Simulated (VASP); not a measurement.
# MgC2 (P4_2/mnm) in VASP: a series of runs

Runs on MgC2. Level: PBE. Tasks: single point.

Program: VASP 6.6.1. These are calculated values, not measurements. Logs are shortened: lines on timing, memory, paths and dates and some standing lists are left out, and cuts for length are marked.

## 1. The cell of the first run

Symmetry: P4_2/mnm, No. 136, tetragonal system. The conventional cell has a = 3.951 Å, b = 3.951 Å, c = 4.987 Å, α = 90.00°, β = 90.00°, γ = 90.00°. Within 2.9 Å of Mg (site symmetry mmm) lie 10 C at 2.17 to 2.86 Å. Within 1.7 Å of C (site symmetry m2m) lie 1 C at 1.26 Å.

## 2. Single point, PBE

Contents of INCAR:

```
PREC = Accurate
ENCUT = 600
EDIFF = 1E-6
ISMEAR = 0
SIGMA = 0.01
LREAL = False
LASPH = True
NELM = 120
ALGO = Normal
ISIF = 2
LWAVE = False
LCHARG = True
GGA = PE
LELF = True
LVHAR = True
NBANDS = 27
GGA_COMPAT = False
```

Contents of KPOINTS:

```
regular mesh
0
Gamma
  4 4 4
```

Contents of POSCAR:

```
MgC2
1.0
    3.9507770000      0.0000000000      0.0000000000
    0.0000000000      3.9507770000      0.0000000000
    0.0000000000      0.0000000000      4.9870890000
Mg C
2 4
Direct
    0.5000000000      0.5000000000      0.0000000000
    0.0000000000      0.0000000000      0.5000000000
    0.8876550000      0.8876550000      0.0000000000
    0.6123450000      0.3876550000      0.5000000000
    0.1123450000      0.1123450000      0.0000000000
    0.3876550000      0.6123450000      0.5000000000
```

Potentials or basis: VASP PAW PBE potentials, release 64 (Mg_sv, C).

Launch:

```
> cat potpaw_PBE.64/Mg_sv/POTCAR potpaw_PBE.64/C/POTCAR > POTCAR
> mpirun -np 1 vasp_std > vasp.out
```

OUTCAR:

```text
PREC = Accurate
   ENCUT = 600
   EDIFF = 1E-6
   ISMEAR = 0
   LREAL = False
   LASPH = True
   NELM = 120
   ISIF = 2
   GGA = PE

 ion  position               nearest neighbor table
   1  0.500  0.500  0.000-   3 2.17   5 2.17
   2  0.000  0.000  0.500-   4 2.17   6 2.17
   3  0.888  0.888  0.000-   5 1.26   1 2.17
   4  0.612  0.388  0.500-   6 1.26   2 2.17
   5  0.112  0.112  0.000-   3 1.26   1 2.17
   6  0.388  0.612  0.500-   4 1.26   2 2.17

  LATTYP: Found a simple tetragonal cell.
 ALAT       =     3.9507770000
 C/A-ratio  =     1.2623058705

  Lattice vectors:

 A1 = (   3.9507770000,   0.0000000000,   0.0000000000)
 A2 = (   0.0000000000,   3.9507770000,   0.0000000000)
 A3 = (   0.0000000000,   0.0000000000,   4.9870890000)

Analysis of symmetry for initial positions (statically):
=====================================================================
 Subroutine PRICEL returns:
 Original cell was already a primitive cell.

 Routine SETGRP: Setting up the symmetry group for a
 simple tetragonal supercell.

 Subroutine GETGRP returns: Found 16 space group operations
 (whereof  8 operations were pure point group operations)
 out of a pool of 16 trial point group operations.

The static configuration has the point symmetry D_2h.
 The point group associated with its full space group is D_4h.

Analysis of symmetry for dynamics (positions and initial velocities):
=====================================================================
 Subroutine PRICEL returns:
 Original cell was already a primitive cell.

 Routine SETGRP: Setting up the symmetry group for a
 simple tetragonal supercell.

 Subroutine GETGRP returns: Found 16 space group operations
 (whereof  8 operations were pure point group operations)
 out of a pool of 16 trial point group operations.

The dynamic configuration has the point symmetry D_2h.
 The point group associated with its full space group is D_4h.

 Subroutine INISYM returns: Found 16 space group operations
 (whereof  8 operations are pure point group operations),
 and found     1 'primitive' translations

----------------------------------------------------------------------------------------

                                     Primitive cell

  volume of cell :      77.8417

  direct lattice vectors                    reciprocal lattice vectors
     3.950777000  0.000000000  0.000000000     0.253114767  0.000000000  0.000000000
     0.000000000  3.950777000  0.000000000     0.000000000  0.253114767  0.000000000
     0.000000000  0.000000000  4.987089000     0.000000000  0.000000000  0.200517777

  length of vectors
     3.950777000  3.950777000  4.987089000     0.253114767  0.253114767  0.200517777

  position of ions in fractional coordinates (direct lattice)
     0.500000000  0.500000000  0.000000000
     0.000000000  0.000000000  0.500000000
     0.887655000  0.887655000  0.000000000
     0.612345000  0.387655000  0.500000000
     0.112345000  0.112345000  0.000000000
     0.387655000  0.612345000  0.500000000

  ion indices of the primitive-cell ions
   primitive index   ion index
                 1           1
                 2           2
                 3           3
                 4           4
                 5           5
                 6           6

----------------------------------------------------------------------------------------

 KPOINTS: regular mesh

Automatic generation of k-mesh.
 Grid dimensions read from file:
 generate k-points for:    4    4    4

 Generating k-lattice:

  Cartesian coordinates                     Fractional coordinates (reciprocal lattice)
     0.063278692  0.000000000  0.000000000     0.250000000  0.000000000  0.000000000
     0.000000000  0.063278692  0.000000000     0.000000000  0.250000000  0.000000000
     0.000000000  0.000000000  0.050129444     0.000000000  0.000000000  0.250000000

  Length of vectors
     0.063278692  0.063278692  0.050129444

  Shift w.r.t. Gamma in fractional coordinates (k-lattice)
     0.000000000  0.000000000  0.000000000

 Subroutine IBZKPT returns following result:
 ===========================================

 Found     18 irreducible k-points:

 Following reciprocal coordinates:
            Coordinates               Weight
  0.000000  0.000000  0.000000      1.000000
  0.250000  0.000000  0.000000      4.000000
  0.500000  0.000000  0.000000      2.000000
  0.250000  0.250000  0.000000      4.000000
  0.500000  0.250000  0.000000      4.000000
  0.500000  0.500000  0.000000      1.000000
[... 10 lines left out ...]
  0.500000  0.250000  0.500000      4.000000
  0.500000  0.500000  0.500000      1.000000
   k-points           NKPTS =     18   k-points in BZ     NKDIM =     18   number of bands    NBANDS=     27
   number of dos      NEDOS =    301   number of ions     NIONS =      6
   total plane-waves  NPLWV =  40960
   dimension x,y,z NGX =    32 NGY =   32 NGZ =   40
   dimension x,y,z NGXF=    64 NGYF=   64 NGZF=   80
   ions per type =               2   4
   NGX,Y,Z   is equivalent  to a cutoff of  13.47, 13.47, 13.33 a.u.
   NGXF,Y,Z  is equivalent  to a cutoff of  26.93, 26.93, 26.67 a.u.
 SYSTEM =  unknown system
   PREC   = accura    normal or accurate (medium, high low for compatibility)
   ISTART =      0    job   : 0-new  1-cont  2-samecut
   ICHARG =      2    charge: 1-file 2-atom 10-const
   ISPIN  =      1    spin polarized calculation?
   LNONCOLLINEAR =      F non collinear calculations
   LSORBIT =      F    spin-orbit coupling
   LASPH  =      T    aspherical Exc in radial PAW
   ENCUT  =  600.0 eV  44.10 Ry    6.64 a.u.   7.89  7.89  9.96*2*pi/ulx,y,z
   NELM   =    120;   NELMIN=  2; NELMDL= -5     # of ELM steps
   EDIFF  = 0.1E-05   stopping-criterion for ELM
   LREAL  =      F    real-space projection
[... 7 lines left out ...]
   TEBEG  =    0.0;   TEEND  =   0.0 temperature during run
   PSTRESS=    0.0 pullay stress
   NELECT =      36.0000    total number of electrons
   NUPDOWN=      -1.0000    fix difference up-down
   EMIN   =  10.00;   EMAX   =-10.00  energy-range for DOS
   EFERMI =   0.00;   METHOD = LEGACY
   ISMEAR =     0;   SIGMA  =   0.01  broadening in eV -4-tet -1-fermi 0-gaus
   EFERMI_NEDOS =   21; number of points for ismear=-14 and -15
   IALGO  =     38    algorithm
   IMIX   =      4    mixing-type and parameters
     AMIX     =   0.40;   BMIX     =  1.00
     AMIX_MAG =   1.60;   BMIX_MAG =  1.00
  volume/ion in A,a.u.               =      12.97        87.55
  Fermi-wavevector in a.u.,A,eV,Ry     =   1.266013  2.392418 21.807279  1.602790
  Thomas-Fermi vector in A             =   2.399236
   LORBIT       =      0    0 simple, 1 ext, 2 COOP (PROOUT), +10 PAW based schemes
   GGA     = PE    functional components
   LHFCALC =     F    Hartree Fock is set to
   AEXX    =    0.0000 exact exchange contribution
   IVDW    =     0    specifies the selected vdW correction
   LEPSILON=     F    determine dielectric tensor
   LRPA    =     F    only Hartree local field effects (RPA)
 non-spin polarized calculation
 Gauss-broadening in eV      SIGMA  =   0.01
  energy-cutoff  :      600.00
  volume of cell :       77.84
 maximum number of plane-waves:      2636
 NGX is ok and might be reduce to    32
   NGX = 15   NGY = 15   NGZ = 19

 number of electron      35.9999913 magnetization

 Free energy of the ion-electron system (eV)
  ---------------------------------------------------
  ext. energy  EPLUGINS =         0.00000000
  ---------------------------------------------------
  free energy    TOTEN  =       -37.41760700 eV

  energy without entropy =      -37.41760700  energy(sigma->0) =      -37.41760700

 E-fermi :   1.1130     XC(G=0):  -9.6573

 val. band max:        0.9841981506   @ k =   0.5000   0.5000   0.5000
 cond. band min:       3.5614234167   @ k =   0.0000   0.0000   0.0000
 fundamental gap:      2.5772252661
 Fermi energy:         1.1130436643

 k-point     1 :       0.0000    0.0000    0.0000
  band No.  band energies     occupation
      1     -72.5439      2.00000
      2     -72.5435      2.00000
      3     -39.3680      2.00000
      4     -39.3680      2.00000
      5     -39.3379      2.00000
      6     -39.3340      2.00000
[... 19 lines left out ...]
     26      11.9268      0.00000
     27      12.4613      0.00000

 k-point     2 :       0.2500    0.0000    0.0000
  band No.  band energies     occupation
      1     -72.5438      2.00000
      2     -72.5436      2.00000
      3     -39.3683      2.00000
      4     -39.3683      2.00000
      5     -39.3373      2.00000
      6     -39.3345      2.00000
[... 19 lines left out ...]
     26      11.1198      0.00000
     27      11.9239      0.00000

 k-point     3 :       0.5000    0.0000    0.0000
  band No.  band energies     occupation
      1     -72.5438      2.00000
      2     -72.5438      2.00000
      3     -39.3687      2.00000
      4     -39.3687      2.00000
      5     -39.3360      2.00000
      6     -39.3360      2.00000
[... 19 lines left out ...]
     26      11.0741      0.00000
     27      12.0499      0.00000

 k-point     4 :       0.2500    0.2500    0.0000
  band No.  band energies     occupation
      1     -72.5437      2.00000
      2     -72.5436      2.00000
      3     -39.3686      2.00000
      4     -39.3686      2.00000
      5     -39.3369      2.00000
      6     -39.3349      2.00000
[... 19 lines left out ...]
     26      11.9120      0.00000
     27      13.0509      0.00000
[... 336 lines left out ...]
      4     -39.3686      2.00000
      5     -39.3360      2.00000
      6     -39.3360      2.00000
[... 19 lines left out ...]
     26      11.2241      0.00000
     27      12.5950      0.00000

 k-point    17 :       0.5000    0.2500    0.5000
  band No.  band energies     occupation
      1     -72.5437      2.00000
      2     -72.5437      2.00000
      3     -39.3689      2.00000
      4     -39.3689      2.00000
      5     -39.3360      2.00000
      6     -39.3360      2.00000
[... 19 lines left out ...]
     26      11.0326      0.00000
     27      12.7702      0.00000

 k-point    18 :       0.5000    0.5000    0.5000
  band No.  band energies     occupation
      1     -72.5436      2.00000
      2     -72.5436      2.00000
      3     -39.3692      2.00000
      4     -39.3692      2.00000
      5     -39.3360      2.00000
      6     -39.3360      2.00000
[... 19 lines left out ...]
     26      11.3839      0.00000
     27      11.5089      0.00000

------------------------ aborting loop because EDIFF is reached ----------------------------------------

  FORCE on cell =-STRESS in cart. coord.  units (eV):
  Direction    XX          YY          ZZ          XY          YZ          ZX
  --------------------------------------------------------------------------------------
  -------------------------------------------------------------------------------------
  Total       -0.2003649     -0.2003649     -0.1149458      0.0000000      0.0000000      0.0000000
  in kB       -4.1240142     -4.1240142     -2.3658740      0.0000000      0.0000000      0.0000000
  external PRESSURE =      -3.5379675 kB  Pullay stress =       0.0000000 kB

 VOLUME and BASIS-vectors are now :
 -----------------------------------------------------------------------------
  energy-cutoff  :      600.00
  volume of cell :       77.84
      direct lattice vectors                 reciprocal lattice vectors
     3.950777000  0.000000000  0.000000000     0.253114767  0.000000000  0.000000000
     0.000000000  3.950777000  0.000000000     0.000000000  0.253114767  0.000000000
     0.000000000  0.000000000  4.987089000     0.000000000  0.000000000  0.200517777

 POSITION                                       TOTAL-FORCE (eV/Angst)
 -----------------------------------------------------------------------------------
      1.97539      1.97539      0.00000        -0.000000      0.000000     -0.000000
      0.00000      0.00000      2.49354        -0.000000      0.000000     -0.000000
      3.50693      3.50693      0.00000         0.013797      0.013797      0.000000
      2.41924      1.53154      2.49354        -0.013797      0.013797     -0.000000
      0.44385      0.44385      0.00000        -0.013797     -0.013797     -0.000000
      1.53154      2.41924      2.49354         0.013797     -0.013797     -0.000000
 -----------------------------------------------------------------------------------
    total drift:                                0.000000     -0.000000     -0.000000

  FREE ENERGIE OF THE ION-ELECTRON SYSTEM (eV)
  ---------------------------------------------------
  free  energy   TOTEN  =       -37.4176070025 eV

  energy  without entropy=      -37.4176070025  energy(sigma->0) =      -37.41760700
```

It took 22 s on 1 thread of AMD EPYC 9R45 (Zen 5), shared host; peak memory 0.17 GiB.

What came out:

```yaml
Free_energy: -37.4176 eV
Pressure: -0.4 GPa
Largest_force: 0.020 eV/Å
Band_gap_on_the_k_mesh: 2.58 eV, indirect (least direct gap 2.96 eV)
```

Forces in eV/Å, atoms in the order of the input:
```
Mg   0.000  0.000  0.000
Mg   0.000  0.000  0.000
C    0.014  0.014  0.000
C   -0.014  0.014  0.000
C   -0.014 -0.014  0.000
C    0.014 -0.014  0.000
```

Levels at points of the mesh, in eV from the valence-band top:
| k point | band 15 | band 16 | band 17 | band 18 | band 19 | band 20 | band 21 | band 22 |
| --- | --- | --- | --- | --- | --- | --- | --- | --- |
| (0.00, 0.00, 0.00) | -1.34 | -0.44 | -0.38 | -0.38 | 2.58 | 5.23 | 5.58 | 5.58 |
| (0.50, 0.00, 0.00) | -1.67 | -1.67 | -0.31 | -0.31 | 5.35 | 5.35 | 5.46 | 5.46 |
| (0.50, 0.50, 0.00) | -1.67 | -1.67 | -0.98 | -0.98 | 3.92 | 3.92 | 6.59 | 6.59 |
| (0.00, 0.00, 0.50) | -0.73 | -0.73 | -0.33 | -0.33 | 3.64 | 3.64 | 5.73 | 5.73 |
| (0.50, 0.00, 0.50) | -1.29 | -1.29 | -0.69 | -0.69 | 4.04 | 4.04 | 6.44 | 6.44 |
| (0.50, 0.50, 0.50) | -2.60 | -2.60 | 0.00 | 0.00 | 5.21 | 5.21 | 7.71 | 7.71 |

Caveat: the cutoff is under 1.25 times the usual one of these potentials, so pressure, stress and relaxed cells hold a basis-set (Pulay) error. A k mesh can miss the band edges.

## 3. Single point, PBE

This run uses another cell than the first one, of 11.94 Å³/atom, 0.920 times its volume.

Contents of INCAR:

```
PREC     = Accurate       # precision mode
ENCUT    = 600            # plane-wave cutoff, eV
EDIFF    = 1E-6           # SCF threshold, eV
ISMEAR   = 0              # smearing method
SIGMA    = 0.01           # smearing width, eV
LREAL    = False          # projectors in reciprocal space
LASPH    = True           # aspherical terms in the spheres
NELM     = 120            # most SCF steps
ALGO     = Normal         # electronic algorithm
ISIF     = 2              # what is computed and relaxed
LWAVE    = False          # write WAVECAR
LCHARG   = True           # write CHGCAR
GGA      = PE             # functional
LELF     = True           # ELF
LVHAR    = True         
NBANDS   = 27             # bands
GGA_COMPAT= False
```

KPOINTS is that of step 2.

POSCAR, as its differences from that of step 2:

```diff
@@ -2,5 +2,5 @@
 1.0
-    3.9507770000      0.0000000000      0.0000000000
-    0.0000000000      3.9507770000      0.0000000000
-    0.0000000000      0.0000000000      4.9870890000
+    3.8424815651      0.0000000000      0.0000000000
+    0.0000000000      3.8424815651      0.0000000000
+    0.0000000000      0.0000000000      4.8503870368
 Mg C
```

Potentials or basis: VASP PAW PBE potentials, release 64 (Mg_sv, C).

Launch:

```
> cat potpaw_PBE.64/Mg_sv/POTCAR potpaw_PBE.64/C/POTCAR > POTCAR
> mpirun -np 1 vasp_std > vasp.out
```

OUTCAR:

```text
PREC = Accurate
   ENCUT = 600
   EDIFF = 1E-6
   ISMEAR = 0
   LREAL = False
   LASPH = True
   NELM = 120
   ISIF = 2
   GGA = PE

 ion  position               nearest neighbor table
   1  0.500  0.500  0.000-   3 2.11   5 2.11
   2  0.000  0.000  0.500-   4 2.11   6 2.11
   3  0.888  0.888  0.000-   5 1.22   1 2.11
   4  0.612  0.388  0.500-   6 1.22   2 2.11
   5  0.112  0.112  0.000-   3 1.22   1 2.11
   6  0.388  0.612  0.500-   4 1.22   2 2.11

[... 740 lines left out ...]
  -------------------------------------------------------------------------------------
  Total        6.2276197      6.2276197      2.2786457      0.0000000      0.0000000      0.0000000
  in kB      139.3261657    139.3261657     50.9785412      0.0000000      0.0000000      0.0000000
  external PRESSURE =     109.8769575 kB  Pullay stress =       0.0000000 kB

 VOLUME and BASIS-vectors are now :
 -----------------------------------------------------------------------------
  energy-cutoff  :      600.00
  volume of cell :       71.61
      direct lattice vectors                 reciprocal lattice vectors
     3.842481565  0.000000000  0.000000000     0.260248483  0.000000000  0.000000000
     0.000000000  3.842481565  0.000000000     0.000000000  0.260248483  0.000000000
     0.000000000  0.000000000  4.850387037     0.000000000  0.000000000  0.206169114

 POSITION                                       TOTAL-FORCE (eV/Angst)
 -----------------------------------------------------------------------------------
      1.92124      1.92124      0.00000         0.000000      0.000000     -0.000000
      0.00000      0.00000      2.42519         0.000000      0.000000     -0.000000
      3.41080      3.41080      0.00000        -1.695329     -1.695329     -0.000000
      2.35292      1.48956      2.42519         1.695329     -1.695329     -0.000000
      0.43168      0.43168      0.00000         1.695329      1.695329      0.000000
      1.48956      2.35292      2.42519        -1.695329      1.695329      0.000000
 -----------------------------------------------------------------------------------
    total drift:                                0.000000     -0.000000     -0.000000

  FREE ENERGIE OF THE ION-ELECTRON SYSTEM (eV)
  ---------------------------------------------------
  free  energy   TOTEN  =       -37.2107833082 eV

  energy  without entropy=      -37.2107833082  energy(sigma->0) =      -37.21078331
```

stdout:

```text
POSCAR found type information on POSCAR MgC
 POSCAR found :  2 types and       6 ions
 scaLAPACK will be used
 LDA part: xc-table for (Slater+PW92), standard interpolation
 POSCAR, INCAR and KPOINTS ok, starting setup
 FFT: planning ... GRIDC
 FFT: planning ... GRID_SOFT
 FFT: planning ... GRID
 WAVECAR not read
 entering main loop
```

It took 16 s on 1 thread of Intel Xeon 6975P-C (Granite Rapids), shared host; peak memory 0.2 GiB.

Results:

```yaml
Free_energy: -37.2108 eV
Pressure: 11.0 GPa
Largest_force: 2.398 eV/Å
Band_gap_on_the_k_mesh: 2.46 eV, indirect (least direct gap 2.91 eV)
```

Forces on the atoms (eV/Å):
```
Mg   0.000  0.000  0.000
Mg   0.000  0.000  0.000
C   -1.695 -1.695  0.000
C    1.695 -1.695  0.000
C    1.695  1.695  0.000
C   -1.695  1.695  0.000
```

Stress tensor (GPa, compression positive):
```
13.93  0.00  0.00
 0.00 13.93  0.00
 0.00  0.00  5.10
```

Levels at points of the mesh, in eV from the valence-band top:
```csv
k point,band 15,band 16,band 17,band 18,band 19,band 20,band 21,band 22
"(0.00, 0.00, 0.00)",-1.40,-0.55,-0.45,-0.45,2.46,5.37,5.76,5.76
"(0.50, 0.00, 0.00)",-1.75,-1.75,-0.36,-0.36,5.57,5.57,5.66,5.66
"(0.50, 0.50, 0.00)",-1.88,-1.88,-0.99,-0.99,3.90,3.90,7.11,7.11
"(0.00, 0.00, 0.50)",-0.90,-0.90,-0.40,-0.40,3.61,3.61,5.98,5.98
"(0.50, 0.00, 0.50)",-1.40,-1.40,-0.85,-0.85,4.19,4.19,6.73,6.73
"(0.50, 0.50, 0.50)",-2.82,-2.82,0.00,0.00,5.41,5.41,8.25,8.25
```

Caveat: the cutoff is under 1.25 times the usual one of these potentials, so pressure, stress and relaxed cells hold a basis-set (Pulay) error; forces of over 1 eV/Å act on the atoms, so gaps and moduli don't describe the material at rest. A k mesh can miss the band edges.

(Part 1 of 2 ends here.)

A closer look at the VASP input:

A setting needs another look in some of the VASP runs behind these results. With these potentials the plane-wave cutoff is too low for an accurate stress. An incomplete basis shows most in the stress, where it acts as a false pressure (Pulay stress), and so also in a relaxed cell. The usual choice for stresses is about 1.3 times the largest ENMAX.

Each run in the table below was done again with the change shown and all else as before. No other runs are compared here.

| run | change | quantity | first run | second run |
| --- | --- | --- | --- | --- |
| MgC2, PBE, 4×4×4 mesh, Mg_sv, input cell of 11.94 Å³ per atom | ENCUT 600 → 650 | pressure (GPa) | 10.99 | 10.78 |
| MgC2, PBE, 4×4×4 mesh, Mg_sv, input cell of 12.97 Å³ per atom | ENCUT 600 → 650 | pressure (GPa) | -0.35 | -0.54 |

As far as this setting goes, the second runs' values are the better ones. The other settings and the input cells are as before, and weren't tested. What the text above works out from the first values needs another look.

All runs used VASP 6.6.1, the later ones in a build with local bug fixes that don't change this comparison. The second runs took 17 s to 40 s each on one core of an Intel Xeon, on a shared host.
